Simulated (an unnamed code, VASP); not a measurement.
# TiO2: VASP beside the unnamed code

One calculation is typed for both programs; each brings its own data sets. How far apart do they land? The cell is taken from a series of runs on this material, whose earlier steps may have relaxed, scaled, displaced or heated it; both programs get it as it stands.

Main program and level: unnamed code; plane waves, with VASP 6.6.1 beside it; G0W0 gap at LDA.

**1. The structure**

It takes space group Pbcn (No. 60, orthorhombic). Conventional cell: a = 4.545 Å, b = 5.520 Å, c = 4.909 Å, α = 90.00°, β = 90.00°, γ = 90.00°. Nearest to Ti lie 6 O at 1.87 to 2.10 Å. Nearest to O lie 3 Ti at 1.87 to 2.10 Å. Farther neighbours and most contacts between anions are not listed.

**2. VASP: G0W0 gap, LDA**

Quasiparticle shifts depend on high empty states and on the cores, so they are the hardest test of two PAW sets.

Lines of VASP's logs that name or quote its potential files are left out.

The run reads the wave functions of an earlier VASP run, which isn't shown here.

File INCAR:

```
SYSTEM = TiO2
PREC = Accurate
ENCUT = 440
ISMEAR = 0
SIGMA = 0.01
LREAL = .FALSE.
GGA = CA
NBANDS = 512
LASPH = .TRUE.
ALGO = EVGW0
NELMGW = 1
ENCUTGW = 140
NOMEGA = 64
PRECFOCK = Fast
NBANDSGW = 64
LWAVE = .FALSE.
LCHARG = .FALSE.
```

File POSCAR:

```
TiO2
1.0
    4.5453495500      0.0000000000      0.0000000000
    0.0000000000      5.5196194400      0.0000000000
    0.0000000000      0.0000000000      4.9091968600
Ti O
4 8
Direct
    0.5000000000      0.6735433344      0.7500000000
    0.0000000000      0.8264566656      0.2500000000
    0.5000000000      0.3264566656      0.2500000000
    0.0000000000      0.1735433344      0.7500000000
    0.7267146829      0.6214461128      0.0822389199
    0.2267146829      0.8785538872      0.9177610801
    0.7732853171      0.8785538872      0.5822389199
    0.2732853171      0.6214461128      0.4177610801
    0.7267146829      0.3785538872      0.5822389199
    0.2267146829      0.1214461128      0.4177610801
    0.7732853171      0.1214461128      0.0822389199
    0.2732853171      0.3785538872      0.9177610801
```

File KPOINTS:

```
Automatic mesh
0
Gamma
4 2 4
0 0 0
```

The projector-augmented-wave data sets are Ti_sv_GW and O_GW (LDA family, release 64).

Launch:

```
mpirun -np 16 vasp_std
```

Numbers of over 12 decimals in the logs are rounded to 6 here.

Output:

```text
[banner, memory and clock lines left out]
running   16 mpi-ranks, on    1 nodes
 distrk:  each k-point on   16 cores,    1 groups
 distr:  one band on    1 cores,   16 groups

 POSCAR found type information on POSCAR TiO
 POSCAR found :  2 types and      12 ions
|                                                                             |
|           W    W    AA    RRRRR   N    N  II  N    N   GGGG   !!!           |
|           W    W   A  A   R    R  NN   N  II  NN   N  G    G  !!!           |
|           W    W  A    A  R    R  N N  N  II  N N  N  G       !!!           |
|           W WW W  AAAAAA  RRRRR   N  N N  II  N  N N  G  GGG   !            |
|           WW  WW  A    A  R   R   N   NN  II  N   NN  G    G                |
|           W    W  A    A  R    R  N    N  II  N    N   GGGG   !!!           |
|                                                                             |
|     For optimal performance we recommend to set                             |
|       NCORE = 2 up to number-of-cores-per-socket                            |
|     NCORE specifies how many cores store one orbital (NPAR=cpu/NCORE).      |
|     This setting can greatly improve the performance of VASP for DFT.       |
|     The default, NCORE=1 might be grossly inefficient on modern             |
|     multi-core architectures or massively parallel machines. Do your [...]  |
|     Unfortunately you need to use the default for GW and RPA                |
|     calculations (for HF NCORE is supported but not extensively tested      |
|     yet).                                                                   |
|                                                                             |

|                                                                             |
|           W    W    AA    RRRRR   N    N  II  N    N   GGGG   !!!           |
|           W    W   A  A   R    R  NN   N  II  NN   N  G    G  !!!           |
|           W    W  A    A  R    R  N N  N  II  N N  N  G       !!!           |
|           W WW W  AAAAAA  RRRRR   N  N N  II  N  N N  G  GGG   !            |
|           WW  WW  A    A  R   R   N   NN  II  N   NN  G    G                |
|           W    W  A    A  R    R  N    N  II  N    N   GGGG   !!!           |
|                                                                             |
|     The default for ENCUTGWSOFT is different in this version of VASP.       |
|     please manually set ENCUTGWSOFT =140 in the INCAR file.                 |
|                                                                             |

 LDA part: xc-table for (Slater(with rela. corr.)+CA(PZ))
 , standard interpolation
 found WAVECAR, reading the header
 POSCAR, INCAR and KPOINTS ok, starting setup
 FFT: planning ... GRIDC
 FFT: planning ... GRID_SOFT
 FFT: planning ... GRID
 reading WAVECAR
 the WAVECAR file was read successfully
 initial charge from wavefunction

 The Fermi energy was updated, please check that it is located mid-gap
 values below the HOMO (VB) or above the LUMO (CB) will cause erroneous energies
 E-fermi :   5.5417

 calculate exact exchange contribution
 the WAVEDER file was read successfully
energies w=
    0.000    0.000    1.093    0.000    2.183    0.000    3.268    0.000
    4.346    0.000    5.415    0.000    6.473    0.000    7.519    0.000
    8.551    0.000    9.570    0.000   10.575    0.000   11.566    0.000
   12.543    0.000   13.508    0.000   14.460    0.000   15.401    0.000
   16.332    0.000   17.255    0.000   18.171    0.000   19.082    0.000
   19.989    0.000   20.895    0.000   21.801    0.000   22.710    0.000
   23.623    0.000   24.544    0.000   25.474    0.000   26.417    0.000
   27.375    0.000   28.351    0.000   29.349    0.000   30.373    0.000
   31.425    0.000   32.511    0.000   33.637    0.000   34.807    0.000
   36.028    0.000   37.305    0.000   38.650    0.000   40.069    0.000
   41.574    0.000   43.177    0.000   44.892    0.000   46.739    0.000
   48.736    0.000   50.907    0.000   53.284    0.000   55.902    0.000
   58.806    0.000   62.052    0.000   65.709    0.000   69.869    0.000
   74.648    0.000   80.204    0.000   86.744    0.000   94.562    0.000
  104.075    0.000  115.897    0.000  130.981    0.000  150.872    0.000
  178.273    0.000  218.358    0.000  282.450    0.000  401.024    0.000
 responsefunction array rank=     480
 LDA part: xc-table for (Slater(with rela. corr.)+CA(PZ))
 , standard interpolation

 allocating   4 responsefunctions rank=   480
 shmem allocating  64 responsefunctions rank=   480
 response function shared by NCSHMEM nodes    1
 Doing            4  frequencies on each core in blocks of           64
NQ=   1    0.0000    0.0000    0.0000,
|.........|.........|.........|.........|.........|.........|.........|.........
 performed       2605000 updates of chi_q(r,r)
 total number of BLAS operations       4467.55 Gflops
NQ=   2    0.2500    0.0000    0.0000,
|.........|.........|.........|.........|.........|.........|.........|.........
 performed       5865000 updates of chi_q(r,r)
 total number of BLAS operations      10010.80 Gflops
NQ=   3    0.5000    0.0000    0.0000,
|.........|.........|.........|.........|.........|.........|.........|.........
 performed       8470000 updates of chi_q(r,r)
 total number of BLAS operations      14497.67 Gflops
NQ=   4    0.0000    0.5000    0.0000,
|.........|.........|.........|.........|.........|.........|.........|.........
 performed      11075000 updates of chi_q(r,r)
 total number of BLAS operations      19101.32 Gflops
NQ=   5    0.2500    0.5000    0.0000,
|.........|.........|.........|.........|.........|.........|.........|.........
 performed      14335000 updates of chi_q(r,r)
 total number of BLAS operations      24863.13 Gflops
NQ=   6    0.5000    0.5000    0.0000,
|.........|.........|.........|.........|.........|.........|.........|.........
 performed      16940000 updates of chi_q(r,r)
 total number of BLAS operations      29120.92 Gflops
NQ=   7    0.0000    0.0000    0.2500,
|.........|.........|.........|.........|.........|.........|.........|.........
 performed      20200000 updates of chi_q(r,r)
 total number of BLAS operations      34907.27 Gflops
NQ=   8    0.2500    0.0000    0.2500,
|.........|.........|.........|.........|.........|.........|.........|.........
 performed      23722000 updates of chi_q(r,r)
 total number of BLAS operations      40974.41 Gflops
NQ=   9    0.5000    0.0000    0.2500,
|.........|.........|.........|.........|.........|.........|.........|.........
 performed      26982000 updates of chi_q(r,r)
 total number of BLAS operations      46493.64 Gflops
NQ=  10    0.0000    0.5000    0.2500,
|.........|.........|.........|.........|.........|.........|.........|.........
 performed      30242000 updates of chi_q(r,r)
 total number of BLAS operations      52206.52 Gflops
NQ=  11    0.2500    0.5000    0.2500,
|.........|.........|.........|.........|.........|.........|.........|.........
 performed      33764000 updates of chi_q(r,r)
 total number of BLAS operations      58169.51 Gflops
NQ=  12    0.5000    0.5000    0.2500,
|.........|.........|.........|.........|.........|.........|.........|.........
 performed      37024000 updates of chi_q(r,r)
 total number of BLAS operations      63593.17 Gflops
NQ=  13    0.0000    0.0000    0.5000,
|.........|.........|.........|.........|.........|.........|.........|.........
 performed      39629000 updates of chi_q(r,r)
 total number of BLAS operations      68118.80 Gflops
NQ=  14    0.2500    0.0000    0.5000,
|.........|.........|.........|.........|.........|.........|.........|.........
 performed      42889000 updates of chi_q(r,r)
 total number of BLAS operations      73880.61 Gflops
NQ=  15    0.5000    0.0000    0.5000,
|.........|.........|.........|.........|.........|.........|.........|.........
 performed      45494000 updates of chi_q(r,r)
 total number of BLAS operations      78523.52 Gflops
NQ=  16    0.0000    0.5000    0.5000,
|.........|.........|.........|.........|.........|.........|.........|.........
 performed      48099000 updates of chi_q(r,r)
 total number of BLAS operations      82933.36 Gflops
NQ=  17    0.2500    0.5000    0.5000,
|.........|.........|.........|.........|.........|.........|.........|.........
 performed      51359000 updates of chi_q(r,r)
 total number of BLAS operations      88549.00 Gflops
NQ=  18    0.5000    0.5000    0.5000,
|.........|.........|.........|.........|.........|.........|.........|.........
 performed      53964000 updates of chi_q(r,r)
 total number of BLAS operations      93035.86 Gflops
 resolving degeneracies of screened two electron integrals

 calculate QP shifts <psi_nk| G(iteration)W_0 |psi_nk>: iteration 1
 entering main loop
```

From OUTCAR (step 2):

```text
ion  position               nearest neighbor table
   1  0.500  0.674  0.750-   6 1.87   7 1.87   5 1.95   8 1.95   9 2.10  12 2.10
   2  0.000  0.826  0.250-   5 1.87   8 1.87   7 1.95   6 1.95  10 2.10  11 2.10
   3  0.500  0.326  0.250-  10 1.87  11 1.87   9 1.95  12 1.95   5 2.10   8 2.10
   4  0.000  0.174  0.750-   9 1.87  12 1.87  11 1.95  10 1.95   6 2.10   7 2.10
   5  0.727  0.621  0.082-   2 1.87   1 1.95   3 2.10
   6  0.227  0.879  0.918-   1 1.87   2 1.95   4 2.10
   7  0.773  0.879  0.582-   1 1.87   2 1.95   4 2.10
   8  0.273  0.621  0.418-   2 1.87   1 1.95   3 2.10
   9  0.727  0.379  0.582-   4 1.87   3 1.95   1 2.10
  10  0.227  0.121  0.418-   3 1.87   4 1.95   2 2.10
  11  0.773  0.121  0.082-   3 1.87   4 1.95   2 2.10
  12  0.273  0.379  0.918-   4 1.87   3 1.95   1 2.10

  LATTYP: Found a simple orthorhombic cell.
 ALAT       =     4.5453495500
 B/A-ratio  =     1.0800482572
 C/A-ratio  =     1.2143443269

 Subroutine GETGRP returns: Found  8 space group operations
 (whereof  2 operations were pure point group operations)

The static configuration has the point symmetry S_2 .
 The point group associated with its full space group is D_2h.

 Found     18 irreducible k-points:

   k-points           NKPTS =     18   k-points in BZ     NKDIM =     32   number of bands    NBANDS=    512

   dimension x,y,z NGX =    32 NGY =   40 NGZ =   36
   dimension x,y,z NGXF=    64 NGYF=   80 NGZF=   72

   ENCUT  =  440.0 eV  32.34 Ry    5.69 a.u.   7.77  9.44  8.40*2*pi/ulx,y,z

   NELECT =      96.0000    total number of electrons

  energy-cutoff  :      440.00
  volume of cell :      123.16
      direct lattice vectors                 reciprocal lattice vectors
     4.545349550  0.000000000  0.000000000     0.220005082  0.000000000  0.000000000
     0.000000000  5.519619440  0.000000000     0.000000000  0.181171911  0.000000000
     0.000000000  0.000000000  4.909196860     0.000000000  0.000000000  0.203699307

 k-points in reciprocal lattice and weights: Automatic mesh
   0.00000000  0.00000000  0.00000000       0.031
   0.25000000  0.00000000  0.00000000       0.062
   0.50000000  0.00000000  0.00000000       0.031
   0.00000000  0.50000000  0.00000000       0.031
   0.25000000  0.50000000  0.00000000       0.062
   0.50000000  0.50000000  0.00000000       0.031
   0.00000000  0.00000000  0.25000000       0.062
   0.25000000  0.00000000  0.25000000       0.125
   0.50000000  0.00000000  0.25000000       0.062
[...]
0.25000000  0.50000000  0.50000000       0.062
   0.50000000  0.50000000  0.50000000       0.031

 E-fermi :   5.5417

 QP shifts <psi_nk| G(iteration)W_0 |psi_nk>: iteration 1
 for sc-GW calculations column KS-energies equals QP-energies in previous step
 and V_xc(KS)=  KS-energies - (<T + V_ion + V_H > + <T+V_H+V_ion>^1  + <V_x>^1)
 k-point   1 :       0.0000    0.0000    0.0000
  band No.  KS-energies  QP-energies   sigma(KS)   V_xc(KS)     V^pw_x(r,r')   Z            occupation Imag(sigma)
    ...
     45       3.6638       3.5255     -19.6586     -19.4622     -24.0188       0.7042       2.0000       0.3039
     46       3.8434       3.7459     -20.6185     -20.4834     -24.7678       0.7222       2.0000       0.2507
     47       4.2509       4.1176     -20.1894     -20.0025     -24.5245       0.7130       2.0000       0.2717
     48       4.2826       4.1332     -20.1429     -19.9331     -24.6919       0.7123       2.0000       0.2833
     49       6.8591       8.4496     -17.8833     -20.1141     -11.4114       0.7130       0.0000      -0.3243
     50       6.8798       8.4753     -17.9537     -20.1906     -11.5065       0.7133       0.0000      -0.3195
     51       7.0305       8.6465     -18.0212     -20.3031     -11.4121       0.7082       0.0000      -0.3343
     52       7.0345       8.6271     -17.8430     -20.0950     -11.1584       0.7072       0.0000      -0.3384
    ...

 k-point   2 :       0.2500    0.0000    0.0000
  band No.  KS-energies  QP-energies   sigma(KS)   V_xc(KS)     V^pw_x(r,r')   Z            occupation Imag(sigma)
    ...
     45       3.4987       3.4090     -20.2011     -20.0756     -24.3871       0.7148       2.0000       0.2797
     46       3.7212       3.5594     -19.6182     -19.3886     -24.1471       0.7050       2.0000       0.3044
     47       3.8647       3.8069     -19.9428     -19.8613     -23.9642       0.7095       2.0000       0.2725
     48       4.1262       4.0064     -20.0312     -19.8626     -24.3857       0.7110       2.0000       0.2822
     49       7.0052       8.5558     -17.8197     -19.9933     -11.5337       0.7134       0.0000      -0.3162
     50       7.0419       8.6190     -18.0174     -20.2420     -11.5198       0.7089       0.0000      -0.3342
     51       7.0577       8.6454     -17.9409     -20.1840     -11.3155       0.7079       0.0000      -0.3388
     52       7.3507       8.9105     -18.1694     -20.3999     -11.5818       0.6993       0.0000      -0.3524
    ...

 k-point   3 :       0.5000    0.0000    0.0000
  band No.  KS-energies  QP-energies   sigma(KS)   V_xc(KS)     V^pw_x(r,r')   Z            occupation Imag(sigma)
    ...
     45       3.7088       3.5975     -19.7502     -19.5922     -23.9943       0.7042       2.0000       0.2968
     46       3.7088       3.5975     -19.7502     -19.5922     -23.9943       0.7042       2.0000       0.2968
     47       3.9963       3.8911     -20.0591     -19.9110     -24.3937       0.7101       2.0000       0.2810
     48       3.9963       3.8911     -20.0591     -19.9110     -24.3937       0.7101       2.0000       0.2810
     49       7.2633       8.8038     -18.1604     -20.3500     -11.7324       0.7036       0.0000      -0.3432
     50       7.2633       8.8038     -18.1604     -20.3500     -11.7324       0.7036       0.0000      -0.3432
     51       7.4662       9.0276     -18.1863     -20.4375     -11.3446       0.6936       0.0000      -0.3780
     52       7.4662       9.0276     -18.1863     -20.4375     -11.3446       0.6936       0.0000      -0.3780
    ...

 k-point   4 :       0.0000    0.5000    0.0000
  band No.  KS-energies  QP-energies   sigma(KS)   V_xc(KS)     V^pw_x(r,r')   Z            occupation Imag(sigma)
    ...
     45       3.0218       2.8199     -19.5406     -19.2563     -24.0642       0.7101       2.0000       0.3219
     46       3.0218       2.8199     -19.5406     -19.2563     -24.0642       0.7101       2.0000       0.3219
     47       4.1193       3.9773     -20.0095     -19.8098     -24.4302       0.7109       2.0000       0.2835
     48       4.1193       3.9773     -20.0095     -19.8098     -24.4302       0.7109       2.0000       0.2835
     49       6.9744       8.5418     -17.9736     -20.1840     -11.5419       0.7091       0.0000      -0.3234
     50       6.9744       8.5418     -17.9736     -20.1840     -11.5419       0.7091       0.0000      -0.3234
     51       7.4547       8.9776     -18.6137     -20.7957     -12.2369       0.6979       0.0000      -0.3587
     52       7.4547       8.9776     -18.6137     -20.7957     -12.2369       0.6979       0.0000      -0.3587
    ...

[... 4 further parts left out ...]
```

This run has no spin polarisation, so a moment on Ti, if there is one, isn't seen.

**Going back to the frequency grid**

The frequency grid of VASP's run of step 2 drew no warning, which doesn't mean that it is fine enough. With NOMEGA = 64 and the range left to VASP, the grid reaches 401 eV, and near 10 eV its points lie 1.00 eV apart. Unless CSHIFT is set, fewer frequencies also mean a wider broadening of the response, and a wide broadening shifts the quasiparticle levels.

The cure is more frequencies, with the end of the grid's dense part (OMEGAMAX) set by hand. CSHIFT is fixed as well, or the broadening would change with every grid. After a fresh ground state and empty bands, the GW step runs with these changes:

```diff
-NOMEGA = 64
+NOMEGA = 384
+MAXMEM = 1400
+OMEGAMAX = 30
+CSHIFT = 0.2
```

MAXMEM only caps each rank's memory. One finer run alone wouldn't show convergence, so it is part of a series:

| run | NOMEGA | OMEGAMAX (eV) | CSHIFT (eV) | spacing near 10 eV (eV) | gap (eV) |
| --- | --- | --- | --- | --- | --- |
| first run | 64 | default | default | 1.00 | 4.177 |
| the same again | 64 | default | default | 1.00 | 4.177 |
| test | 192 | 30 | 0.4 | 0.31 | 4.083 |
| test | 192 | 30 | 0.2 | 0.31 | 4.055 |
| rerun | 384 | 30 | 0.2 | 0.15 | 4.066 |

Doubling the grid from 192 to 384 points moves the gap by 11 meV. Halving the broadening from 0.4 to 0.2 eV moves it by 27 meV. So the frequency integration is now good to about 0.03 eV. Differences are taken before rounding. The first run was on 16 MPI ranks of Intel Xeon Platinum 8259CL at 2.50GHz (Skylake/Cascade Lake), shared host. The new runs used another build of VASP 6.6.1, on 32 MPI ranks of AMD EPYC (Zen 3) in a virtual machine, shared host.

The quasiparticle gap on this mesh is 4.07 eV, not 4.18 eV: the first grid put it 0.11 eV (3 %) too high. The smallest direct gap goes from 4.32 to 4.20 eV. Anything else that rests on VASP's first quasiparticle levels still carries the first grid's error. The reruns keep the bands, response cutoff and k mesh of the first, so they say nothing about convergence in those.

(Continued in part 2 of 2.)

[Lines on the potential files, build, host, timing and source positions are cut from VASP's logs without a mark.]

[Logs are printed without paths, hosts, clocks, repeated set-up lines and the standing remarks that a program may print on its own settings, such as how far it seeks lower states.]

[Hosts, paths, dates, database ids (printed as entryN), source tags and the programs' standing remarks are cut or masked in the printed files.]
